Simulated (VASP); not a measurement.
# Vacuum and the quasiparticle gap of a sheet of ZrSeS

Wanted: the quasiparticle gap of a sheet of ZrSeS, and how far the repeats disturb it.

Calculated with VASP 6.6.1; PBE; plane waves and PAW (Zr_sv, S, Se), in the first sound run; inputs show where later runs differ.

Report form: the programs' logs are mostly left out.

## (1) The starting structure

The cell holds 3 atoms: 1 Zr, 1 S and 1 Se. Cell: a = 4.199 Å, b = 4.199 Å, c = 11.000 Å, α = 90.0°, β = 90.0°, γ = 120.0°. Vacuum lies along c.

Coordinates:

```cif
data_structure
_symmetry_space_group_name_H-M 'P 1'
_symmetry_Int_Tables_number 1
_cell_length_a 4.1994
_cell_length_b 4.1994
_cell_length_c 11.0000
_cell_angle_alpha 90.000
_cell_angle_beta 90.000
_cell_angle_gamma 120.000
_cell_volume 168.00
loop_
_atom_site_label
_atom_site_type_symbol
_atom_site_fract_x
_atom_site_fract_y
_atom_site_fract_z
_atom_site_occupancy
Zr1 Zr 0.00000 0.00000 0.50000 1
S2 S 0.33333 0.66667 0.65512 1
Se3 Se 0.66667 0.33333 0.34488 1
```

## (2) Relaxation

The atoms are relaxed first inside the given cell, which is kept (ISIF = 2), since band edges depend on the positions.

Input file INCAR:

```
SYSTEM = ZrSeS
PREC = Accurate
ENCUT = 400
EDIFF = 1E-06
NELM = 100
ISMEAR = 0
SIGMA = 0.05
LREAL = .FALSE.
ALGO = Normal
GGA = PE
NBANDS = 18
LASPH = .TRUE.
LWAVE = .FALSE.
LCHARG = .FALSE.
KPAR = 4
IBRION = 2
NSW = 60
ISIF = 2
EDIFFG = -0.01
```

Input file POSCAR:

```
ZrSeS
1.0
    4.1993936900      0.0000000000      0.0000000000
   -2.0996968450      3.6367816160      0.0000000000
    0.0000000000      0.0000000000     11.0000000000
Zr S Se
1 1 1
Direct
    0.0000000000      0.0000000000      0.5000000000
    0.3333333333      0.6666666667      0.6551248501
    0.6666666667      0.3333333333      0.3448751499
```

Input file KPOINTS:

```
Automatic mesh
0
Gamma
6 6 1
0 0 0
```

Potentials, in the order of the species: Zr_sv, S and Se (PBE family, release 64).

Started as:

```
$ mpirun -np 8 vasp_std
```

Run time: 39 s. Hardware: 8 MPI ranks of AMD EPYC 7R43, shared host; peak memory 1.3 GiB; 5 min of CPU time.

The run keeps the 6 symmetry operations of its start, so it cannot find a distortion of lower symmetry.

Relaxation path:

```csv
step,energy less that of the first step (eV),largest force (eV/Å)
1,0.0000,2.7961
2,-0.5262,2.0906
3,-1.1176,0.5012
4,-1.1210,0.5388
5,-1.1420,0.1205
6,-1.1430,0.0130
7,-1.1430,0.0133
8,-1.1430,0.0065
```

The atoms that moved most (Å):

```csv
atom,dx,dy,dz,length
S2,0.000,0.000,-0.480,0.480
Se3,0.000,0.000,0.384,0.384
Zr1,0.000,0.000,0.096,0.096
```

The relaxed structure:

```
Zr S Se
1.0
     4.19939    0.00000    0.00000
    -2.09970    3.63678    0.00000
     0.00000    0.00000   11.00000
Zr S Se
1 1 1
Direct
  0.00000 0.00000 0.50876
  0.33333 0.66667 0.61150
  0.66667 0.33333 0.37975
```

Numbers from this step:

```yaml
free_energy_toten: -19.79 eV
fermi_energy: -1.281 eV
```

At PBE, with these data sets, the largest force is down to 0.0065 eV/Å. The lattice constant was typed and isn't relaxed: the sheet is stretched, by 6.1 N/m.

## (3) Ground state

This step: PBE; plane waves and PAW (Zr_sv_GW, S_GW, Se_GW) (VASP 6.6.1).

The orbitals come from a self-consistent PBE run with a tight EDIFF and a narrow smearing. KPOINTS_OPT adds the bands along a path, which shows whether the mesh holds the band edges.

Input file INCAR:

```
SYSTEM = ZrSeS
PREC = Accurate
ENCUT = 370
EDIFF = 1E-08
NELM = 100
ISMEAR = 0
SIGMA = 0.01
LREAL = .FALSE.
ALGO = Normal
GGA = PE
NBANDS = 18
LASPH = .TRUE.
LORBIT = 11
LWAVE = .TRUE.
LCHARG = .FALSE.
KPAR = 8
```

Input file POSCAR:

```
ZrSeS
1.0
    4.1993936900      0.0000000000      0.0000000000
   -2.0996968450      3.6367816160      0.0000000000
    0.0000000000      0.0000000000     11.0000000000
Zr S Se
1 1 1
Direct
    0.0000000000      0.0000000000      0.5087551343
    0.3333333333      0.6666666667      0.6114979493
    0.6666666667      0.3333333333      0.3797469164
```

Input file KPOINTS:

```
Automatic mesh
0
Gamma
9 9 1
0 0 0
```

Input file KPOINTS_OPT:

```
Line mode
12
Line-mode
Reciprocal
  0.00000000   0.00000000   0.00000000 GAMMA
  0.50000000   0.00000000   0.00000000 M

  0.50000000   0.00000000   0.00000000 M
  0.33333333   0.33333333   0.00000000 K

  0.33333333   0.33333333   0.00000000 K
  0.00000000   0.00000000   0.00000000 GAMMA

  0.00000000   0.00000000   0.00000000 GAMMA
  0.00000000   0.00000000   0.50000000 A

  0.00000000   0.00000000   0.50000000 A
  0.50000000   0.00000000   0.50000000 L

  0.50000000   0.00000000   0.50000000 L
  0.33333333   0.33333333   0.50000000 H

  0.33333333   0.33333333   0.50000000 H
  0.00000000   0.00000000   0.50000000 A

  0.50000000   0.00000000   0.50000000 L
  0.50000000   0.00000000   0.00000000 M

  0.33333333   0.33333333   0.00000000 K
  0.33333333   0.33333333   0.50000000 H
```

PAW data sets: Zr_sv_GW, S_GW and Se_GW (PBE family, release 64).

Started as:

```
$ mpirun -np 8 vasp_std
```

The job ended after 52 s (8 MPI ranks; peak memory 2.1 GiB).

This step gave:

```
free energy (TOTEN)               : -21.53 eV
Fermi energy                      : -1.465 eV
least gap on mesh and path        : 1.180 eV
least direct gap on mesh and path : 1.410 eV
```

The highest empty bands on the path are converged less tightly, to about 0.1 eV. The electronic bands at the labelled points (eV, zero at the valence-band top; v1 is the highest filled band, c1 the lowest empty one):

```csv
point,v4,v3,v2,v1,c1,c2,c3,c4
Γ,-2.85,-0.35,-0.23,-0.23,1.18,1.18,2.21,4.61
0.45 of the way,-2.65,-1.55,-0.91,-0.05,1.45,1.89,2.46,3.59
M,-2.35,-1.41,-1.37,-0.65,1.50,1.81,1.99,4.24
0.45 of the way,-2.25,-1.69,-1.21,-0.75,1.51,1.90,2.22,4.08
K,-2.79,-1.22,-1.19,-1.18,1.38,2.08,2.51,3.80
0.55 of the way,-2.68,-1.62,-1.17,0.00,1.57,1.99,2.37,3.67
Γ,-2.85,-0.35,-0.23,-0.23,1.18,1.18,2.21,4.61
0.55 of the way,-2.85,-0.35,-0.23,-0.23,1.18,1.18,2.21,4.74
A,-2.85,-0.35,-0.23,-0.23,1.18,1.18,2.21,4.83
0.45 of the way,-2.65,-1.55,-0.91,-0.05,1.45,1.89,2.46,3.59
L,-2.35,-1.41,-1.37,-0.65,1.50,1.81,1.99,4.24
0.55 of the way,-2.36,-1.65,-1.20,-0.80,1.49,1.94,2.30,4.00
H,-2.79,-1.22,-1.19,-1.18,1.38,2.08,2.51,3.80
0.55 of the way,-2.68,-1.62,-1.17,-0.01,1.57,1.98,2.37,3.66
A,-2.85,-0.35,-0.23,-0.23,1.18,1.18,2.21,4.83
jump to L,-2.35,-1.41,-1.37,-0.65,1.50,1.81,1.99,4.24
0.55 of the way,-2.35,-1.41,-1.37,-0.65,1.50,1.81,1.99,4.24
M,-2.35,-1.41,-1.37,-0.65,1.50,1.81,1.99,4.24
jump to K,-2.79,-1.22,-1.19,-1.18,1.38,2.08,2.51,3.80
0.45 of the way,-2.79,-1.22,-1.19,-1.18,1.38,2.08,2.51,3.80
H,-2.79,-1.22,-1.19,-1.18,1.38,2.08,2.51,3.80
```

The cell has a gap of 1.18 eV on mesh and path; the in-plane stress times the cell height is -6.2 N/m (compression positive), so the typed lattice constant isn't this level's equilibrium. Spin-orbit coupling is left out, which can shift or reorder these edges.

(Continued.)

[Lines on the potential files, build, host, timing and source positions are cut from VASP's logs without a mark.]

[Logs are printed without paths, hosts, clocks, repeated set-up lines and the standing remarks that a program may print on its own settings, such as how far it seeks lower states.]

[Hosts, paths, dates, database ids (printed as entryN), source tags and the programs' standing remarks are cut or masked in the printed files.]

[Pressures printed for these runs are not shown converged in the cutoff: they can be off by several GPa and have the wrong sign.]

[In band tables of VASP the shares of atoms and orbitals are scaled to a sum of 1 inside the atoms' spheres.]
